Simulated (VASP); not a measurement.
# Which face does Pb expose?, part 3 of 4

How do surface energy, work function and relaxation of Pb depend on the face?

VASP 6.6.1; PBE; plane waves and PAW (Pb).

So far. Step 3 (The bulk reference, job self-consistent run, k-mesh …): The run ends at a pressure of -0.17 GPa. Step 4 (Relaxing the slab, 7 atoms, face Pb(111)): The run ended after 9 ionic steps, 0.045 eV below its first step, once the forces on the free atoms met EDIFFG = -0.03.

### 5. Potential and states of the slab, 7 atoms, face Pb(111)

A static run writes the electrostatic potential without exchange and correlation (LVHAR), which is flat in the vacuum and gives the level to count from. The dipole correction cancels the field that unlike faces would set up across the vacuum.

Contents of INCAR:

```
SYSTEM = Pb
PREC = Normal
ENCUT = 320
EDIFF = 1E-06
NELM = 120
ISMEAR = 1
SIGMA = 0.15
LREAL = .FALSE.
ALGO = Fast
GGA = PE
NBANDS = 21
LORBIT = 11
LWAVE = .FALSE.
LCHARG = .TRUE.
KPAR = 4
IDIPOL = 3
LDIPOL = .TRUE.
DIPOL = 0.5 0.5 0.5
LVHAR = .TRUE.
LVACPOTAV = .TRUE.
NEDOS = 1500
```

Contents of POSCAR:

```
Pb
1.0
    3.5566619275      0.0000000000      0.0000000000
    1.7783309637      3.0801595819      0.0000000000
    0.0000000000      0.0000000000     32.4240138198
Pb
7
Direct
    0.0000000000      0.0000000000      0.2350734728
    0.3333333300      0.3333333300      0.3189968860
    0.6666666700      0.6666666700      0.4089119134
    0.0000000000      0.0000000000      0.5000000000
    0.3333333300      0.3333333300      0.5910880866
    0.6666666700      0.6666666700      0.6810031140
    0.0000000000      0.0000000000      0.7649265272
```

Contents of KPOINTS:

```
Automatic mesh
0
Gamma
12 12 1
0 0 0
```

PAW data sets: Pb (PBE family, release 64).

Launch:

```
> mpirun -np 4 vasp_std
```

The log of the run:

```text
[... set-up lines as in an earlier step ...]
 entering main loop
       N       E                     dE             d eps       ncg     rms          rms(c)
DAV:   1     0.118002500594E+03    0.11800E+03   -0.64400E+03   798   0.656E+02
DAV:   2    -0.108521876614E+02   -0.12885E+03   -0.12351E+03  1131   0.122E+02
DAV:   3    -0.240620160788E+02   -0.13210E+02   -0.12920E+02   950   0.455E+01
[... 6 lines left out ...]
RMM:  10    -0.245940945227E+02   -0.17285E-03   -0.74662E-03  1152   0.265E-01    0.338E-01
RMM:  11    -0.245935567572E+02    0.53777E-03   -0.25375E-03  1049   0.133E-01    0.445E-02
RMM:  12    -0.245934743910E+02    0.82366E-04   -0.42446E-04  1074   0.641E-02    0.420E-02
RMM:  13    -0.245934394669E+02    0.34924E-04   -0.40085E-04  1026   0.466E-02    0.236E-02
RMM:  14    -0.245933845062E+02    0.54961E-04   -0.15195E-04  1045   0.321E-02    0.183E-02
RMM:  15    -0.245934248567E+02   -0.40351E-04   -0.38056E-05  1038   0.179E-02    0.111E-02
RMM:  16    -0.245934385960E+02   -0.13739E-04   -0.20264E-05  1014   0.131E-02    0.592E-03
RMM:  17    -0.245934618834E+02   -0.23287E-04   -0.77809E-06   843   0.726E-03    0.377E-03
RMM:  18    -0.245935053046E+02   -0.43421E-04   -0.49428E-06   836   0.485E-03    0.316E-03
RMM:  19    -0.245935338808E+02   -0.28576E-04   -0.17229E-06   760   0.300E-03    0.176E-03
RMM:  20    -0.245935627302E+02   -0.28849E-04   -0.20078E-06   775   0.320E-03    0.222E-03
RMM:  21    -0.245935681466E+02   -0.54164E-05   -0.31675E-07   541   0.161E-03    0.302E-04
RMM:  22    -0.245935702648E+02   -0.21182E-05   -0.14066E-07   443   0.125E-03    0.200E-04
RMM:  23    -0.245935707233E+02   -0.45854E-06   -0.43822E-08   392   0.108E-03
 -----------------------------------------------------------------------------
|                                                                             |
|           W    W    AA    RRRRR   N    N  II  N    N   GGGG   !!!           |
|           W    W   A  A   R    R  NN   N  II  NN   N  G    G  !!!           |
|           W    W  A    A  R    R  N N  N  II  N N  N  G       !!!           |
|           W WW W  AAAAAA  RRRRR   N  N N  II  N  N N  G  GGG   !            |
|           WW  WW  A    A  R   R   N   NN  II  N   NN  G    G                |
|           W    W  A    A  R    R  N    N  II  N    N   GGGG   !!!           |
|                                                                             |
|     Did not find any points to average over, which means that no vacuum     |
|     field-free region was found. Please increase the size of  your cell     |
|     in the dimension of the dipole correction to obtain accurate            |
|     workfunction values.                                                    |
|                                                                             |
 -----------------------------------------------------------------------------

 [... a notice as in an earlier step ...]

   1 F= -.24593571E+02 E0= -.24591764E+02  d E =-.542117E-02
```

Run time: 14 s. Hardware: 4 MPI ranks of Intel Xeon 6975P-C (Granite Rapids), shared host; peak memory 0.81 GiB; 54 s of CPU time.

OUTCAR, selected parts (step 5):

```text
   NELECT =      28.0000    total number of electrons

 dipolmoment           0.000000      0.000000      0.000000 electrons x Angstroem

 E-fermi :   1.5517

 k-point     1 :       0.0000    0.0000    0.0000
  band No.  band energies     occupation
    ...
      6      -7.2243      2.00000
      7      -6.8093      2.00000
      8      -2.1368      2.00000
      9      -1.2493      2.00000
     10       0.0766      2.00000
     11       1.6669      0.03731
     12       3.2956     -0.00000
     13       4.4510     -0.00000
     14       5.2145      0.00000
     15       5.4380      0.00000
    ...

  Total       -0.1375167     -0.1375167     -0.5393926      0.0000000      0.0000000      0.0000000
  in kB       -0.6202738     -0.6202738     -2.4329488      0.0000000      0.0000000      0.0000000
  external PRESSURE =      -1.2244988 kB  Pullay stress =       0.0000000 kB

 POSITION                                       TOTAL-FORCE (eV/Angst)
 -----------------------------------------------------------------------------------
      0.00000      0.00000      7.62203         0.000000     -0.000000      0.006755
      1.77833      1.02672     10.34316         0.000000      0.000000      0.027603
      3.55666      2.05344     13.25857         0.000000      0.000000      0.016518
      0.00000      0.00000     16.21201         0.000000      0.000000      0.000000
      1.77833      1.02672     19.16545         0.000000      0.000000     -0.016518
      3.55666      2.05344     22.08085        -0.000000     -0.000000     -0.027603
      0.00000      0.00000     24.80199         0.000000      0.000000     -0.006755
 -----------------------------------------------------------------------------------
    total drift:                                0.000000      0.000000      0.000000

  FREE ENERGIE OF THE ION-ELECTRON SYSTEM (eV)
  ---------------------------------------------------
  free  energy   TOTEN  =       -24.5935707233 eV

  energy  without entropy=      -24.5881495550  energy(sigma->0) =      -24.59176367

 vacuum level on the upper side and lower side of the slab         5.167         5.167

[... 8 parts as in an earlier step ...]

[... 9 further parts left out ...]
```

This step gave:

| Item | Value |
| --- | --- |
| electronic cycles | 23 |
| dipole moment | 0, 0, 0 e·Å |
| vacuum levels | 5.167, 5.167 eV |
| work functions of the upper and lower face | 3.615, 3.615 eV |

The planar average of the electrostatic potential oscillates, so the rows of the table below give means over windows of 2.93 Å about each position, cut where the curve ends. Its maxima inside the range that stand out by 2 % of the span (Å: eV): 9.0: 0.904, 11.8: 1.53, 14.7: 1.61, 17.7: 1.61, 20.6: 1.53, 23.4: 0.904. Its minima: 7.7: -10.1, 10.4: -10.2, 13.3: -10.2, 16.2: -10.2, 19.1: -10.2, 22.1: -10.2, 24.8: -10.1.

Zero at the Fermi level. Planar average of the electrostatic potential against height; means over each step:

| height (Å) | planar average of the electrostatic potential (eV) |
| --- | --- |
| 1.47 | 3.62 |
| 4.40 | 3.53 |
| 7.33 | -4.30 |
| 10.26 | -4.64 |
| 13.19 | -4.57 |
| 16.12 | -4.54 |
| 19.05 | -4.57 |
| 21.98 | -4.58 |
| 24.91 | -4.45 |
| 27.84 | 3.48 |
| 30.77 | 3.62 |

Density of states in the PAW spheres, an atom over height of the layer and energy from the Fermi level.

Ten even steps from '0' (0.00 states/eV) to '9' (0.89 states/eV), each cell a mean:
```
4232324
5455545
4334334
4323234
4444444
5444445
5654565
5676765
3444443
1222221
1111111
0000000
0000000
0000000
0000000
0000000
0000000
0000000
1111111
8966698
6457546
7686867
```
Columns: height of the layer (Å) from 7.6 to 24.8 (not evenly spaced); rows upwards: energy from the Fermi level (eV) from -7.9 to 0.5.

Valence density in the ca plane at fractional y = 0.000, with atoms of Pb within 0.2 Å of it. It is the smooth field of the valence electrons, not physical close to the nuclei.

Ten even steps from '0' (0.00 e/Å³) to '9' (0.23 e/Å³), each cell a mean:
```
33369855797433333221223334479745995200000000
43357999985334454322234554468999974100000000
64335788754345776433457765446788742100000000
75333455433347898644578986434455421000000000
75323344332347898644579986433444321000000000
75334567643346887543468876444677531000000000
54346899974334665432345655457999963100000000
33358977896433443222233444468877985200000000
33469843797433332211123334578634896200000000
```
Columns run along c (16.0 Å, from fractional 0.43 to 0.92 of the cell), rows up along a (3.6 Å). Atoms in or near the plane, at fractional coordinates: Pb at (0.50, 0.00), Pb at (0.76, 0.00).

Only the dipole across the slab is computed (IDIPOL = 3); zeros along the plane are no results.

The program warns that the highest band is occupied in this run, so too few bands may distort its numbers.

The map of layer states is cut here 0.5 eV above the Fermi level, so it leaves out the states above that.

The vacuum level lies 3.62 eV above the Fermi level at the upper face; both faces agree, as the slab has next to no dipole.

The program found no field-free point at its default tolerance, but its printed level agrees with the flat part of the planar average.

On this mesh the fine structure of the density of states is sampling noise, and high empty states may be cut by the number of bands.

### 6. Relaxing the slab, 7 atoms, face Pb(100)

Contents of INCAR:

```
SYSTEM = Pb
PREC = Normal
ENCUT = 320
EDIFF = 1E-05
NELM = 120
ISMEAR = 1
SIGMA = 0.15
LREAL = .FALSE.
ALGO = Fast
GGA = PE
NBANDS = 21
LORBIT = 11
LWAVE = .FALSE.
LCHARG = .FALSE.
KPAR = 4
IBRION = 2
NSW = 40
ISIF = 2
EDIFFG = -0.03
POTIM = 0.4
MAXMIX = 40
```

Contents of POSCAR:

```
Pb
1.0
    3.5566619275      0.0000000000      0.0000000000
    0.0000000000      3.5566619275      0.0000000000
    0.0000000000      0.0000000000     30.0896386038
Pb
7
Direct
    0.0000000000      0.0000000000      0.2492552400
    0.5000000000      0.5000000000      0.3328368200
    0.0000000000      0.0000000000      0.4164184100
    0.5000000000      0.5000000000      0.5000000000
    0.0000000000      0.0000000000      0.5835815900
    0.5000000000      0.5000000000      0.6671631800
    0.0000000000      0.0000000000      0.7507447600
```

Contents of KPOINTS:

```
Automatic mesh
0
Gamma
9 9 1
0 0 0
```

Launch:

```
> mpirun -np 4 vasp_std
```

The log of the run:

```text
[... set-up lines as in an earlier step ...]
 entering main loop
       N       E                     dE             d eps       ncg     rms          rms(c)
DAV:   1     0.121772744828E+03    0.12177E+03   -0.63650E+03   630   0.649E+02
DAV:   2    -0.926258420368E+01   -0.13104E+03   -0.12602E+03   878   0.122E+02
DAV:   3    -0.238825449769E+02   -0.14620E+02   -0.14267E+02   816   0.470E+01
DAV:   4    -0.245975053500E+02   -0.71496E+00   -0.71149E+00   949   0.107E+01
DAV:   5    -0.246111660888E+02   -0.13661E-01   -0.13656E-01   902   0.156E+00    0.113E+01
RMM:   6    -0.246744199379E+02   -0.63254E-01   -0.64386E-01   656   0.135E+00    0.663E+00
RMM:   7    -0.267074797554E+02   -0.20331E+01   -0.46534E+00   741   0.304E+00    0.624E+00
RMM:   8    -0.244555030418E+02    0.22520E+01   -0.15126E+00   695   0.204E+00    0.906E-01
RMM:   9    -0.244309360355E+02    0.24567E-01   -0.19323E-01   712   0.848E-01    0.494E-01
RMM:  10    -0.244317116443E+02   -0.77561E-03   -0.12230E-02   739   0.347E-01    0.411E-01
RMM:  11    -0.244310885708E+02    0.62307E-03   -0.39876E-03   684   0.152E-01    0.114E-01
RMM:  12    -0.244308579880E+02    0.23058E-03   -0.10005E-03   692   0.862E-02    0.740E-02
RMM:  13    -0.244308297159E+02    0.28272E-04   -0.45922E-04   649   0.528E-02    0.582E-02
RMM:  14    -0.244307586820E+02    0.71034E-04   -0.16633E-04   607   0.352E-02    0.473E-02
RMM:  15    -0.244307767324E+02   -0.18050E-04   -0.39612E-05   510   0.222E-02    0.148E-02
RMM:  16    -0.244307533040E+02    0.23428E-04   -0.29214E-05   477   0.156E-02    0.694E-03
RMM:  17    -0.244308027861E+02   -0.49482E-04   -0.73064E-06   405   0.809E-03    0.347E-03
RMM:  18    -0.244308357931E+02   -0.33007E-04   -0.79159E-06   376   0.714E-03    0.462E-03
RMM:  19    -0.244308602796E+02   -0.24487E-04   -0.12900E-06   253   0.430E-03    0.147E-03
RMM:  20    -0.244308891894E+02   -0.28910E-04   -0.14701E-06   259   0.434E-03    0.320E-03
RMM:  21    -0.244308935740E+02   -0.43846E-05   -0.23005E-07   219   0.344E-03
   1 F= -.24430894E+02 E0= -.24433573E+02  d E =-.244309E+02
 curvature:   0.00 expect dE= 0.000E+00 dE for cont linesearch  0.000E+00
 trial: gam= 0.00000 g(F)=  0.159E-01 g(S)=  0.000E+00 ort = 0.000E+00 (trialstep = 0.100E+01)
 search vector abs. value=  0.159E-01
 bond charge predicted
       N       E                     dE             d eps       ncg     rms          rms(c)
DAV:   1    -0.244449175281E+02   -0.14028E-01   -0.12314E-01   771   0.145E+00    0.160E-01
RMM:   2    -0.244452632481E+02   -0.34572E-03   -0.81507E-03   631   0.388E-01    0.229E-01
RMM:   3    -0.244455210791E+02   -0.25783E-03   -0.13298E-03   658   0.156E-01    0.828E-02
RMM:   4    -0.244456906521E+02   -0.16957E-03   -0.29346E-04   656   0.718E-02    0.765E-02
RMM:   5    -0.244457656681E+02   -0.75016E-04   -0.13018E-04   618   0.414E-02    0.100E-02
RMM:   6    -0.244457660250E+02   -0.35685E-06   -0.29413E-05   476   0.191E-02
   2 F= -.24445766E+02 E0= -.24448132E+02  d E =-.148725E-01
[...]
3 F= -.24478253E+02 E0= -.24479688E+02  d E =-.473593E-01
[...]
4 F= -.24485614E+02 E0= -.24486048E+02  d E =-.547203E-01
[...]
5 F= -.24492502E+02 E0= -.24493058E+02  d E =-.616080E-01
[...]
6 F= -.24492571E+02 E0= -.24493084E+02  d E =-.616777E-01
[...]
7 F= -.24493034E+02 E0= -.24493569E+02  d E =-.462459E-03
 ZBRENT: can't locate minimum, use default step
 trial-energy change:   -0.000462  1 .order   -0.000451   -0.000476   -0.000426
 step:   9.3033(harm= 22.2226)  dis= 0.01390  next Energy=   -24.494844 (dE=-0.227E-02)
 bond charge predicted
       N       E                     dE             d eps       ncg     rms          rms(c)
DAV:   1    -0.244937551790E+02   -0.72011E-03   -0.63866E-02   640   0.108E+00    0.155E-01
RMM:   2    -0.244941077217E+02   -0.35254E-03   -0.37558E-03   633   0.271E-01    0.795E-02
RMM:   3    -0.244942682778E+02   -0.16056E-03   -0.78952E-04   658   0.111E-01    0.120E-01
RMM:   4    -0.244943076100E+02   -0.39332E-04   -0.18504E-04   678   0.503E-02    0.146E-01
RMM:   5    -0.244943213129E+02   -0.13703E-04   -0.30275E-05   477   0.232E-02    0.160E-01
RMM:   6    -0.244943140887E+02    0.72242E-05   -0.52766E-06   402   0.106E-02
   8 F= -.24494314E+02 E0= -.24494871E+02  d E =-.174278E-02
 curvature:  -6.55 expect dE=-0.710E-03 dE for cont linesearch -0.464E-03
 trial: gam=-0.07598 g(F)=  0.108E-03 g(S)=  0.000E+00 ort = 0.122E-03 (trialstep = 0.372E+01)
 search vector abs. value=  0.911E-04
 reached required accuracy - stopping structural energy minimisation
```

Wall time 27 s (4 MPI ranks); peak memory 0.85 GiB.

OUTCAR, selected parts (step 6):

```text
   k-points           NKPTS =     15   k-points in BZ     NKDIM =     15   number of bands    NBANDS=     21

   ENCUT  =  320.0 eV  23.52 Ry    4.85 a.u.   5.19  5.19 43.89*2*pi/ulx,y,z

   NELECT =      28.0000    total number of electrons

 E-fermi :   1.0668

 k-point     1 :       0.0000    0.0000    0.0000
  band No.  band energies     occupation
    ...
      6      -6.7811      2.00000
      7      -5.9911      2.00000
      8      -1.5700      2.00000
      9      -0.5578      2.00000
     10       0.7805      2.02125
     11       2.2624     -0.00000
     12       3.2185     -0.00000
     13       3.2185     -0.00000
     14       3.5722     -0.00000
     15       3.5722     -0.00000
    ...

  Total       -0.7187994     -0.7187994     -0.5973492      0.0000000      0.0000000      0.0000000
  in kB       -3.0256323     -3.0256323     -2.5144135      0.0000000      0.0000000      0.0000000
  external PRESSURE =      -2.8552261 kB  Pullay stress =       0.0000000 kB

 POSITION                                       TOTAL-FORCE (eV/Angst)
 -----------------------------------------------------------------------------------
      0.00000      0.00000      7.58811        -0.000000      0.000000      0.022605
      1.77833      1.77833      9.93117        -0.000000     -0.000000      0.028802
      3.55666      0.00000     12.59264        -0.000000      0.000000      0.007926
      1.77833      1.77833     15.04482        -0.000000      0.000000      0.000000
      0.00000      0.00000     17.49700         0.000000     -0.000000     -0.007926
      1.77833      1.77833     20.15847         0.000000      0.000000     -0.028802
      3.55666      0.00000     22.50153        -0.000000     -0.000000     -0.022605
 -----------------------------------------------------------------------------------
    total drift:                                0.000000     -0.000000     -0.000000

  FREE ENERGIE OF THE ION-ELECTRON SYSTEM (eV)
  ---------------------------------------------------
  free  energy   TOTEN  =       -24.4943140887 eV

  energy  without entropy=      -24.4959836811  energy(sigma->0) =      -24.49487062

[... 1 part as in an earlier step ...]

[... 15 further parts left out ...]
```

CONTCAR:

```
Pb
   1.00000000000000
     3.5566619275000000    0.0000000000000000    0.0000000000000000
     0.0000000000000000    3.5566619275000000    0.0000000000000000
     0.0000000000000000    0.0000000000000000   30.0896386038000010
  Pb
     7
Direct
     0.0000000000000000    0.0000000000000000    0.2521835776266851
     0.5000000000000000    0.5000000000000000    0.3300527264084868
     1.0000000000000000    0.0000000000000000    0.4185042526578213
     0.5000000000000000    0.5000000000000000    0.5000000000000000
     0.0000000000000000    0.0000000000000000    0.5814957473421788
     0.5000000000000000    0.5000000000000000    0.6699472735915133
     1.0000000000000000    0.0000000000000000    0.7478164223733148
```

The run keeps the 16 symmetry operations of its start, so it cannot find a distortion of lower symmetry.

The steps of the relaxation:

| step | energy less that of the first step (eV) | largest force (eV/Å) |
| --- | --- | --- |
| 1 | 0.0000 | 0.3194 |
| 2 | -0.0149 | 0.2750 |
| 3 | -0.0474 | 0.1466 |
| 4 | -0.0547 | 0.1659 |
| 5 | -0.0616 | 0.0415 |
| 6 | -0.0617 | 0.0355 |
| 7 | -0.0621 | 0.0317 |
| 8 | -0.0634 | 0.0288 |

The atoms that moved most (Å):

| atom | dx | dy | dz | length |
| --- | --- | --- | --- | --- |
| Pb1 | 0.000 | 0.000 | 0.088 | 0.088 |
| Pb7 | 0.000 | 0.000 | -0.088 | 0.088 |
| Pb6 | 0.000 | 0.000 | 0.084 | 0.084 |
| Pb2 | 0.000 | 0.000 | -0.084 | 0.084 |
| Pb5 | 0.000 | 0.000 | -0.063 | 0.063 |
| Pb3 | 0.000 | 0.000 | 0.063 | 0.063 |

Final coordinates:

```xyz
7
Lattice="3.5567 0.0000 0.0000 0.0000 3.5567 0.0000 0.0000 0.0000 30.0896" Properties=species:S:1:pos:R:3
Pb    0.0000    0.0000    7.5881
Pb    1.7783    1.7783    9.9312
Pb    0.0000    0.0000   12.5926
Pb    1.7783    1.7783   15.0448
Pb    0.0000    0.0000   17.4970
Pb    1.7783    1.7783   20.1585
Pb    0.0000    0.0000   22.5015
```

This step gave:

| Property | Result |
| --- | --- |
| electronic cycles | 61 |
| free energy (TOTEN) | -24.49 eV |
| energy at zero smearing | -24.49 eV |
| Fermi energy | 1.067 eV |

The run ended after 8 ionic steps, 0.063 eV below its first step, once the forces on the free atoms met EDIFFG = -0.03.

### A check: too few bands

The log of the work-function run in step 5 has this warning:

```text
|     Your highest band is occupied at some k-points! Unless you are          |
|     performing a calculation for an insulator or semiconductor, without     |
|     unoccupied bands, you have included TOO FEW BANDS!! Please increase     |
|     the parameter NBANDS in file INCAR to ensure that the highest band      |
|     is unoccupied at all k-points. It is always recommended to include      |
|     a few unoccupied bands to accelerate the convergence of                 |
|     molecular-dynamics runs (even for insulators or semiconductors),        |
|     since the presence of unoccupied bands improves wavefunction            |
|     prediction and helps to suppress 'band-crossings'.                      |
```

With 21 bands, the top one holds electrons at some k points. With no empty band above it, the run can't tell whether further states should hold some too. If they should, the Fermi level and all that follows from it are off.

The log of the same run has this warning:

```text
|     Did not find any points to average over, which means that no vacuum     |
|     field-free region was found. Please increase the size of  your cell     |
|     in the dimension of the dipole correction to obtain accurate            |
|     workfunction values.                                                    |
```

Levels are measured from the potential in the vacuum, so it has to be flat there. Widening the vacuum shows whether it was wide enough.

The rerun has more bands and has 16 Å more vacuum, with the slab unchanged. Changes to INCAR:

```diff
-NBANDS = 21
+NBANDS = 40
```

Started by `mpirun -np 4 vasp_std`, it ends with:

```text
RMM:  21    -0.245947563563E+02   -0.56447E-05   -0.69555E-08  1496   0.498E-04    0.103E-04
RMM:  22    -0.245947581730E+02   -0.18167E-05   -0.14571E-08  1369   0.420E-04    0.919E-05
RMM:  23    -0.245947589176E+02   -0.74453E-06   -0.11276E-08  1337   0.411E-04
```

Before and after:

| run | bands | cell height (Å) | work function, upper face (eV) | wall time |
| --- | --- | --- | --- | --- |
| first run | 21 | 32.4 | 3.615 | 14 s |
| the same again | 21 | 32.4 | 3.615 | 28 s |
| test | 32 | 40.4 | 3.616 | 43 s |
| rerun | 40 | 48.4 | 3.616 | 51 s |

The last two rows agree within 0.001 eV, so these results are converged in these settings to about that. The warning on the bands is gone from the rerun's log. The rerun's log still has the warning on the vacuum. The first run was on 4 MPI ranks of Intel Xeon 6975P-C (Granite Rapids), shared host. The new runs used another build of VASP 6.6.1, on 4 MPI ranks of AMD EPYC (Zen 3) in a virtual machine, shared host.

The work function at the upper face goes from 3.615 to 3.616 eV (0.0 %). The other numbers above are still those of the first settings.

[end of part 3 of 4]

[Lines on the potential files, build, host, timing and source positions are cut from VASP's logs without a mark.]

[Logs are printed without paths, hosts, clocks, repeated set-up lines and the standing remarks that a program may print on its own settings, such as how far it seeks lower states.]

[Hosts, paths, dates, database ids (printed as entryN), source tags and the programs' standing remarks are cut or masked in the printed files.]

[Runs that stopped without an error message from VASP are left out.]

[In band tables of VASP the shares of atoms and orbitals are scaled to a sum of 1 inside the atoms' spheres.]
